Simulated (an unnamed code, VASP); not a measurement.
# SnS2 in two plane-wave programs, part 2 of 3

Aim: how closely do two programs agree when they are given the same cell, functional and k mesh? The cell is taken from a series of runs on this material, whose earlier steps may have relaxed, scaled, displaced or heated it; both programs get it as it stands.

VASP 6.6.1 and the unnamed code.

So far: The structure; VASP: zone-centre phonons, PBE, pair 1.

## (3) the unnamed code: zone-centre phonons, PBE, pair 1

Level of this step: the unnamed code beside VASP: Kohn-Sham DFT, plane waves, PBE (unnamed code).

The unnamed code runs on its PAW soft_1 files.

The same cell, functional and mesh now go to the unnamed code, which takes its cutoff from its data sets.

File input.yaml:

```yaml
crystal:
  lattice:
    - [3.7014757281, 0.0, 0.0]
    - [-1.8507378641, 3.3017391723, 0.0]
    - [0.0, 0.0, 29.504]
  atoms:
    - { symbol: Sn, position: [0.0, 0.0, 0.3389370933] }
    - { symbol: S, position: [0.3337584128, 0.6675168255, 0.3883991583] }
    - { symbol: S, position: [0.6662415872, 0.3324831745, 0.2894750283] }
  periodic: [true, true, false]
kpoints:
  mp_grid: { grid: [9, 9, 1] }
hamiltonian:
  xc: pbe
  pseudopotentials: { kind: paw, paw: { folder: soft_1 } }
scf:
  occupations: { method: fixed }
output:
  eigenvalues: true
phonons:
  method: dfpt
```

Started as:

```bash
$ dft run input.yaml --threads 4 --pin off --max-ram 16384MiB --backend cpu --events-out ev --progress --plain --runs-dir out
```

Numbers of over 12 decimals in the logs are rounded to 6 here.

The log of the run:

```text
Warning: crystal.symmetry: narrowed to the stabiliser of the run's FFT grids — unitary ops 4 → 2. A phonons.method: dfpt run fills in the rows of the dynamical matrix that it does not solve by its symmetry operations, which is exact only for operations that map its FFT grids onto themselves: filled in by any other, the frequencies could depend on the order in which like atoms are typed, or, by more than the grids' own error, on where the crystal sits among the grids' points. Excluded: 2 operations. The run can therefore solve more perturbations, solve them on more k-points, or both, and cost more. [rest of the remark cut]
Engine: dft, aarch64-unknown-linux-gnu
Pseudopotentials: kind: paw
Pseudopotential: Sn, paw, valence charge 14, recommended cutoff 420 eV (normal), soft_1/Sn.paw
Pseudopotential: S, paw, valence charge 6, recommended cutoff 420 eV (normal), soft_1/S.paw
Functional definition: PBE
  parameter kappa = 0.804
  parameter beta = 0.066725
  exchange = pbe_x(kappa = kappa, mu = beta*pi^2/3)
  correlation = pbe_c(beta = beta)
Crystal: 3 atoms, lattice volume = 360.577 Å³
Basis set: ecut = 420 eV, 7051 PW (Γ), exchange–correlation on 54×54×400 points (8 copies of the dense FFT grid, shifted against one another)
Bands: 17, of which v1, the nominal top of the filled ones, is band 13 counted from 1 (12 counted from 0)
Symmetry: 4 space group operations
k-points: 25 of 81 (irreducible under 2 space group operations, time reversal used)
Non-local potential: Sn, projectors of the file, l = 0: 2, l = 1: 2, l = 2: 2, l = 3: 1
Non-local potential: S, projectors of the file, l = 0: 2, l = 1: 2, l = 2: 1
PAW form: soft (Blöchl's): semilocal exchange-correlation on the pseudo side does not see the compensation charge
PAW one-centre angular grid: Sn, 590 points (default); XC on 64 Gauss nodes
PAW one-centre angular grid: S, 110 points (default); XC on 64 Gauss nodes
Initial density: superposition of atomic densities (neutral atoms: chi_scale 0, normalization atom)
Initial wavefunctions: pseudopotential atomic-orbital guess
Functional: x = pbe(κ = 0.804, μ = 0.219515), c = pbe(β = 0.066725)
SCF iter   1: F=—  HF=-7830.075031 eV  |F-HF|=—  |Δ(HF+E_count)|=         —  Δρ=1.77e-2  dr2=1.87e0  ethr=3.10e-3  ⟨swp⟩=7.8  Hψ=2718  notcnv=0  defer=46
preconditioner: auto → none  [insulator: Δε(μ)=2.022 eV  Ē_g=15.457 eV  n_scr=16 (ndim 8)  ℏωp=10.0 eV  f_vac=0.765  ε∞_Penn≈1.4]
SCF iter   2: F=—  HF=-7829.623542 eV  |F-HF|=—  |Δ(HF+E_count)|=   4.51e-1  Δρ=8.48e-3  dr2=4.00e-1  ethr=3.10e-3  ⟨swp⟩=5.3  Hψ=1472  notcnv=0  defer=46
SCF iter   3: F=—  HF=-7829.537609 eV  |F-HF|=—  |Δ(HF+E_count)|=   8.59e-2  Δρ=4.22e-3  dr2=5.74e-2  ethr=1.54e-3  ⟨swp⟩=4.8  Hψ=1049  notcnv=0  defer=49
SCF iter   4: F=—  HF=-7829.533827 eV  |F-HF|=—  |Δ(HF+E_count)|=   3.78e-3  Δρ=1.63e-3  dr2=7.02e-3  ethr=2.21e-4  ⟨swp⟩=3.8  Hψ=911  notcnv=0  defer=50
SCF iter   5: F=—  HF=-7829.533784 eV  |F-HF|=—  |Δ(HF+E_count)|=   4.31e-5  Δρ=2.62e-4  dr2=1.74e-4  ethr=2.70e-5  ⟨swp⟩=3.9  Hψ=817  notcnv=0  defer=50
SCF iter   6: F=—  HF=-7829.533874 eV  |F-HF|=—  |Δ(HF+E_count)|=   9.00e-5  Δρ=5.57e-5  dr2=8.95e-6  ethr=6.71e-7  ⟨swp⟩=3.0  Hψ=960  notcnv=0  defer=50
SCF iter   7: F=—  HF=-7829.533876 eV  |F-HF|=—  |Δ(HF+E_count)|=   2.14e-6  Δρ=2.87e-5  dr2=2.84e-6  ethr=3.44e-8  ⟨swp⟩=3.2  Hψ=947  notcnv=0  defer=50
SCF iter   8: F=—  HF=-7829.533856 eV  |F-HF|=—  |Δ(HF+E_count)|=   1.96e-5  Δρ=1.22e-5  dr2=4.61e-7  ethr=1.09e-8  ⟨swp⟩=2.5  Hψ=827  notcnv=0  defer=50
SCF iter   9: F=—  HF=-7829.533856 eV  |F-HF|=—  |Δ(HF+E_count)|=   2.67e-7  Δρ=2.84e-6  dr2=2.40e-8  ethr=1.77e-9  ⟨swp⟩=2.7  Hψ=836  notcnv=0  defer=50
SCF iter  10: F=—  HF=-7829.533856 eV  |F-HF|=—  |Δ(HF+E_count)|=   1.37e-8  Δρ=5.44e-7  dr2=9.03e-10  ethr=9.22e-11  ⟨swp⟩=3.0  Hψ=916  notcnv=0  defer=50
SCF iter  11: F=—  HF=-7829.533856 eV  |F-HF|=—  |Δ(HF+E_count)|=  4.73e-10  Δρ=2.33e-7  dr2=1.64e-10  ethr=1.00e-12  ⟨swp⟩=25.3  Hψ=5547  notcnv=0
SCF iter  12: F=-7829.533856 eV  HF=-7829.533856 eV  |F-HF|=1.27e-11  |Δ(HF+E_count)|=  7.37e-11  Δρ=3.68e-8  dr2=1.05e-11  ethr=1.00e-12  ⟨swp⟩=9.6  Hψ=2634  notcnv=0
SCF 1 converged in 12 iterations: F = -7829.533856 eV  dr2 = 1.05e-11
  greatest PAW one-centre occupation: 0.993 electrons in one spin orbital (limit 2), on the Sn atom at site 0 (counted from 0), in its partial waves of l = 2
DFPT response loops at Γ: preconditioner auto → none (the input reference at scf.mixing.eps_inf says where Resta's filter doesn't serve); β = 0.50; Broyden in place of MSR1
SCF converged after 12 iterations
Free energy (F): -7829.533856 eV
Harris-Foulkes:  -7829.533856 eV  (|F-HF|=1.27e-11)
Internal energy: -7829.533856 eV  (E = F + TS)
E sigma→0 (E₀):  -7829.533856 eV
Fermi energy:    -6.868608 eV
--- Per-component energies (eV) ---
  E_band       = -459.016448
  E_kinetic    = 376.854771
  E_local      = -31791.011796  (includes V_loc(G=0)·N_el)
  E_nonlocal   = 214.033965
  E_hartree    = 15665.078665
  E_xc         = -301.366651
  E_vxc        = -242.754242  (∫ρ·V_xc dr)
  E_paw        = -5588.929178  (= ΣΔE_a)
  E_vpaw       = -346.296387  (= ΣTr[D̂ρ^β])
  E_aug_tail   = 0.000295  (compensation charges beyond the density's cutoff)
  E_ewald      = 13595.806073
  E_smearing   = -0.000000  (= −TS)
  E_closure    = -0.000000  (closes the sum)
  Σ components = -7829.533856   (vs F -7829.533856, Δ=0.00e0)
--- Band table (eV; the first three rows and the last of 25) ---
  k-point 0: bands = [... 9 lower, -7.3716, -7.3592, -7.1262, -6.9876, -4.7659, -3.2671, -1.7314, -1.4500]
  k-point 1: bands = [... 9 lower, -7.6931, -7.5237, -7.3842, -6.8827, -4.3295, -2.5970, -1.8642, -1.1873]
  k-point 2: bands = [... 9 lower, -8.2959, -8.2083, -7.2913, -6.8686, -4.2697, -2.0687, -1.0235, -0.6327]
  k-point 24: bands = [... 9 lower, -9.7312, -8.6035, -7.7149, -7.0482, -4.3426, -1.3066, -0.5534, -0.3485]
--- Phonons (Γ-DFPT): 9 representative perturbations + reference, on 25 of 81 k-points (Σ response iterations 40) ---
  ASR residual: 1.172e-4 → 0.000e0 eV/Å²; symmetrization residual: 6.849e-6 eV/Å²
  The last average, over the group as it would stand without the narrowing to the FFT grids, took up to 1.016e-6 eV/Å² of the zone centre's force constants
  ASR residual per site (eV/Å²): 1.17e-4 2.45e-5 2.39e-5
  Γ frequencies (cm⁻¹): 0.00 0.00 0.00 176.25 183.52 188.40 196.61 285.94 333.16
  non-analytic LO–TO correction: not included (Born effective charges unavailable; polar crystals: no LO–TO splitting at Γ)
```

Wall time 36 s (4 threads of Arm Neoverse V2, shared host); peak memory 1 GiB.

The column dr2 measures how far the density is from self-consistency, as an energy; F and HF (Harris–Foulkes) agree once it is small.

## (4) Comparison

Known differences besides the potentials themselves: fixed occupations in the unnamed code, narrow Gaussian smearing in VASP; the unnamed code cuts the interaction across the vacuum, VASP repeats the sheet with a dipole correction (LDIPOL); the cutoff is 420 eV in the unnamed code and 500 eV in VASP. Total energies have different zeros and are not compared.

Both answers:

```
                              quantity  unnamed  VASP  difference
frequency 1 of the sorted lists (cm⁻¹)     0.0  -54.3       +54.3
```

That frequency is where the two lists differ most. Here are all the zone-centre modes by rising frequency (cm⁻¹; imaginary ones negative). Three are rigid translations and should lie at zero:

```
program                                                       modes
 unnamed    0.0, 0.0, 0.0, 176.2, 183.5, 188.4, 196.6, 285.9, 333.2
   VASP  -54.3, -0.1, 0.0, 175.0, 182.6, 186.9, 195.0, 286.4, 351.7
```

Not compared: the zone-centre modes one by one (VASP has an acoustic mode far from zero). Where the cell holds vacuum, a pressure given here is an average over it and none of the material.

## (5) the unnamed code: zone-centre phonons, PBE, pair 2

Second derivatives magnify differences that forces hide, and they need a tight electronic threshold.

The cell is taken from a series of runs on this material, whose earlier steps may have relaxed, scaled, displaced or heated it; both programs get it as it stands.

input.yaml, the sections that differ from step 3:

```yaml
crystal:
  lattice:
    - [3.7755052427, 0.0, 0.0]
    - [-1.8877526213, 3.2696834523, 0.0]
    - [0.0, 0.0, 29.504]
  atoms:
    - { symbol: Sn, position: [0.0, 0.0, 0.3389370933] }
    - { symbol: S, position: [0.3333333333, 0.6666666667, 0.3881727729] }
    - { symbol: S, position: [0.6666666667, 0.3333333333, 0.2897014137] }
  periodic: [true, true, false]
# kpoints, hamiltonian, scf, output, phonons: as in step 3
```

The log of the run:

```text
[...]
Crystal: 3 atoms, lattice volume = 364.218 Å³
Basis set: ecut = 420 eV, 7155 PW (Γ), exchange–correlation on 54×54×400 points (8 copies of the dense FFT grid, shifted against one another)
Bands: 17, of which v1, the nominal top of the filled ones, is band 13 counted from 1 (12 counted from 0)
Symmetry: 12 space group operations
[...]
k-point 2: bands = [... 9 lower, -8.3547, -8.2578, -7.2849, -6.9728, -4.3776, -2.2461, -0.9169, -0.8096]
  k-point 24: bands = [... 9 lower, -9.6821, -8.6638, -7.7156, -7.0176, -4.2807, -1.2056, -0.4975, -0.3288]
[...]
ASR residual: 1.783e-5 → 0.000e0 eV/Å²; symmetrization residual: 8.173e-6 eV/Å²
[...]
ASR residual per site (eV/Å²): 1.78e-5 1.07e-5 4.41e-6
  Γ frequencies (cm⁻¹): 0.00 0.00 0.00 184.69 184.69 185.64 185.64 282.67 329.12
[...]
[key lines of the parts left out:]
SCF converged after 11 iterations
Free energy (F): -7829.531209 eV
Fermi energy:    -6.972849 eV
```

Wall time 28 s (4 threads of Arm Neoverse V2, shared host); peak memory 1 GiB.

## (6) VASP: zone-centre phonons, PBE, pair 2

The same cell, functional and mesh now go to VASP, with its own data sets.

File INCAR:

```
SYSTEM = SnS2
PREC = Accurate
ENCUT = 500
EDIFF = 1E-08
NELM = 120
ISMEAR = 0
SIGMA = 0.01
LREAL = .FALSE.
ALGO = Normal
GGA = PE
NBANDS = 19
LORBIT = 11
LWAVE = .FALSE.
LCHARG = .FALSE.
ISIF = 2
LDIPOL = .TRUE.
IDIPOL = 3
DIPOL = 0.5 0.5 0.339
LVHAR = .TRUE.
IBRION = 8
LASPH = .TRUE.
GGA_COMPAT = .FALSE.
EFERMI = MIDGAP
NELMDL = -8
KPAR = 2
```

File POSCAR:

```
SnS2
1.0
    3.7755052427      0.0000000000      0.0000000000
   -1.8877526213      3.2696834523      0.0000000000
    0.0000000000      0.0000000000     29.5040000000
Sn S
1 2
Direct
    0.0000000000      0.0000000000      0.3389370933
    0.3333333333      0.6666666667      0.3881727729
    0.6666666667      0.3333333333      0.2897014137
```

File KPOINTS:

```
Automatic mesh
0
Gamma
9 9 1
0 0 0
```

PAW data sets: Sn_d and S (PBE family, release 64).

Started as:

```bash
$ mpirun -np 2 vasp_std
```

The log of the run:

```text
[... set-up lines as in an earlier step ...]
 entering main loop
       N       E                     dE             d eps       ncg     rms          rms(c)
DAV:   1     0.181868243047E+03    0.18187E+03   -0.10354E+04   552   0.997E+02
DAV:   2     0.109956707609E+02   -0.17087E+03   -0.16643E+03   599   0.219E+02
DAV:   3    -0.129836543947E+02   -0.23979E+02   -0.23894E+02   574   0.924E+01
DAV:   4    -0.137155924091E+02   -0.73194E+00   -0.73081E+00   682   0.193E+01
[...]
DAV:  27    -0.131877353256E+02   -0.38810E-07    0.17237E-10   488   0.541E-05    0.124E-05
DAV:  28    -0.131877353469E+02   -0.21240E-07    0.17091E-10   477   0.388E-05    0.880E-06
DAV:  29    -0.131877353552E+02   -0.83373E-08    0.25870E-10   430   0.267E-05
   1 F= -.13187735E+02 E0= -.13187735E+02  d E =0.000000E+00
 Linear response reoptimize wavefunctions to high precision
DAV:   1    -0.131877353568E+02   -0.16094E-08    0.28734E-10   521   0.163E-05
DAV:   2    -0.131877353567E+02    0.14370E-09    0.29717E-10   341   0.630E-06
[...]
RMM:  11    -0.102298353196E+00   -0.39635E-07    0.48469E-07  3500   0.548E-05    0.143E-05
RMM:  12    -0.102298322555E+00    0.30641E-07    0.74161E-09  3461   0.346E-05    0.295E-06
RMM:  13    -0.102298325101E+00   -0.25459E-08   -0.53034E-08  3232   0.260E-05    0.106E-06
 first order change of Fermi-energy  -0.38428E-04
 force on displaced ion       2 direction 1 :  -3.293  -0.001   0.000
 Linear response progress:
  Degree of freedom:   4/  4
       N       E                     dE             d eps       ncg     rms          rms(c)
RMM:   1    -0.158326969369E+00   -0.15833E+00   -0.10845E-01  1080   0.206E+00
RMM:   2    -0.131717067731E+00    0.26610E-01   -0.10441E-02   928   0.573E-01    0.214E-01
RMM:   3    -0.130387758684E+00    0.13293E-02   -0.25922E-03   851   0.214E-01    0.106E-01
RMM:   4    -0.130261369456E+00    0.12639E-03   -0.33877E-04   879   0.969E-02    0.427E-02
[...]
RMM:  23    -0.130735065815E+00   -0.73285E-07    0.41330E-08   858   0.238E-05    0.628E-07
RMM:  24    -0.130735085597E+00   -0.19782E-07    0.61841E-08   776   0.215E-05    0.227E-07
RMM:  25    -0.130735093910E+00   -0.83129E-08    0.47754E-08   711   0.213E-05    0.105E-07
 first order change of Fermi-energy  -0.25265E-01
 force on displaced ion       2 direction 3 :  -0.000  -0.000 -10.312
 Linear response finished
```

OUTCAR, selected parts (step 6):

```text
  Total       -1.2580009     -1.2580009     -0.0365672     -0.0000000      0.0000000     -0.0000000
  in kB       -5.5338815     -5.5338815     -0.1608571     -0.0000000      0.0000000     -0.0000000
  external PRESSURE =      -3.7428734 kB  Pullay stress =       0.0000000 kB

 POSITION                                       TOTAL-FORCE (eV/Angst)
 -----------------------------------------------------------------------------------
      0.00000      0.00000     10.00000         0.000000      0.000000      0.000000
     -0.00000      2.17979     11.45265        -0.000000     -0.000000     -0.004425
      1.88775      1.08989      8.54735         0.000000     -0.000000      0.004425
 -----------------------------------------------------------------------------------
    total drift:                                0.000000      0.000000      0.000050

[... 2 further parts left out ...]
```

## (7) Side by side

Compared:

```
                              quantity  unnamed  VASP  difference
frequency 1 of the sorted lists (cm⁻¹)     0.0  -54.2       +54.2
```

That frequency is where the two lists differ most. Here are all the zone-centre modes by rising frequency (cm⁻¹; imaginary ones negative). Three are rigid translations and should lie at zero:

```
program                                                        modes
 unnamed     0.0, 0.0, 0.0, 184.7, 184.7, 185.6, 185.6, 282.7, 329.1
   VASP  -54.2, -0.1, -0.1, 183.2, 183.2, 184.5, 184.5, 283.3, 347.9
```

Not compared: the zone-centre modes one by one (VASP has an acoustic mode far from zero). Where the cell holds vacuum, a pressure given here is an average over it and none of the material.

## Going back: the dipole correction in a response run

The input of VASP's phonon run in step 6 combines linear response (IBRION = 8) with the dipole correction (LDIPOL). VASP doesn't warn of that, but in this version the combination can spoil the modes that move atoms along the normal. The modes show it: a free slab can be moved in any direction at no cost, so three of them must be zero, yet only two lie within 10 cm⁻¹ of zero.

The rerun leaves the dipole correction out. Changes to INCAR:

```diff
-LDIPOL = .TRUE.
-IDIPOL = 3
-DIPOL = 0.5 0.5 0.339
-LVHAR = .TRUE.
-KPAR = 2
+KPAR = 4
```

KPAR shares the k points among the ranks. The runs of the test:

| run | LDIPOL |
| --- | --- |
| first run | on |
| rerun | off |
| finite displacements | on |

The modes in cm⁻¹, with imaginary ones negative and each column sorted, so that a row need not be the same vibration throughout:

| no. | first run | rerun | finite displacements | unnamed code, unchanged |
| --- | --- | --- | --- | --- |
| 1 | -54.2 | -0.2 | -0.2 | 0.0 |
| 2 | -0.1 | -0.1 | -0.2 | 0.0 |
| 3 | -0.1 | -0.1 | -0.1 | 0.0 |
| 4 | 183.2 | 183.2 | 183.1 | 184.7 |
| 5 | 183.2 | 183.2 | 183.1 | 184.7 |
| 6 | 184.5 | 184.5 | 184.4 | 185.6 |
| 7 | 184.5 | 184.5 | 184.4 | 185.6 |
| 8 | 283.3 | 283.1 | 283.0 | 282.7 |
| 9 | 347.9 | 329.8 | 330.4 | 329.1 |

Finite displacements (IBRION = 6) are an independent check, and do work with the dipole correction. Row by row, the rerun and that check differ by at most 0.6 cm⁻¹. The first run was on 2 MPI ranks of Intel Xeon 6975P-C (Granite Rapids), shared host. The new runs used another build of VASP 6.6.1, on 4 MPI ranks of AMD EPYC (Zen 4) in a virtual machine, shared host.

Other runs of this study shared this setting, and were rerun too (modes are numbered from the lowest):

| run | quantity | first | rerun |
| --- | --- | --- | --- |
| PBE phonon run, first cell vector 3.701 Å | mode 1 (cm⁻¹) | -54.3 | -0.3 |
|  | mode 9 (cm⁻¹) | 351.7 | 333.8 |

Row by row, the first run and the rerun differ most at no. 1 (-54.2 against -0.2 cm⁻¹) and no. 9 (347.9 against 329.8 cm⁻¹). Row by row, the rerun and the unnamed code differ by at most 1.5 cm⁻¹. The new values replace the first ones. The other numbers above are still those of the first settings.

[end of part 2 of 3]

[Lines on the potential files, build, host, timing and source positions are cut from VASP's logs without a mark.]

[Logs are printed without paths, hosts, clocks, repeated set-up lines and the standing remarks that a program may print on its own settings, such as how far it seeks lower states.]

[Hosts, paths, dates, database ids (printed as entryN), source tags and the programs' standing remarks are cut or masked in the printed files.]

[VASP runs that did not converge can be left out without a line of their own.]
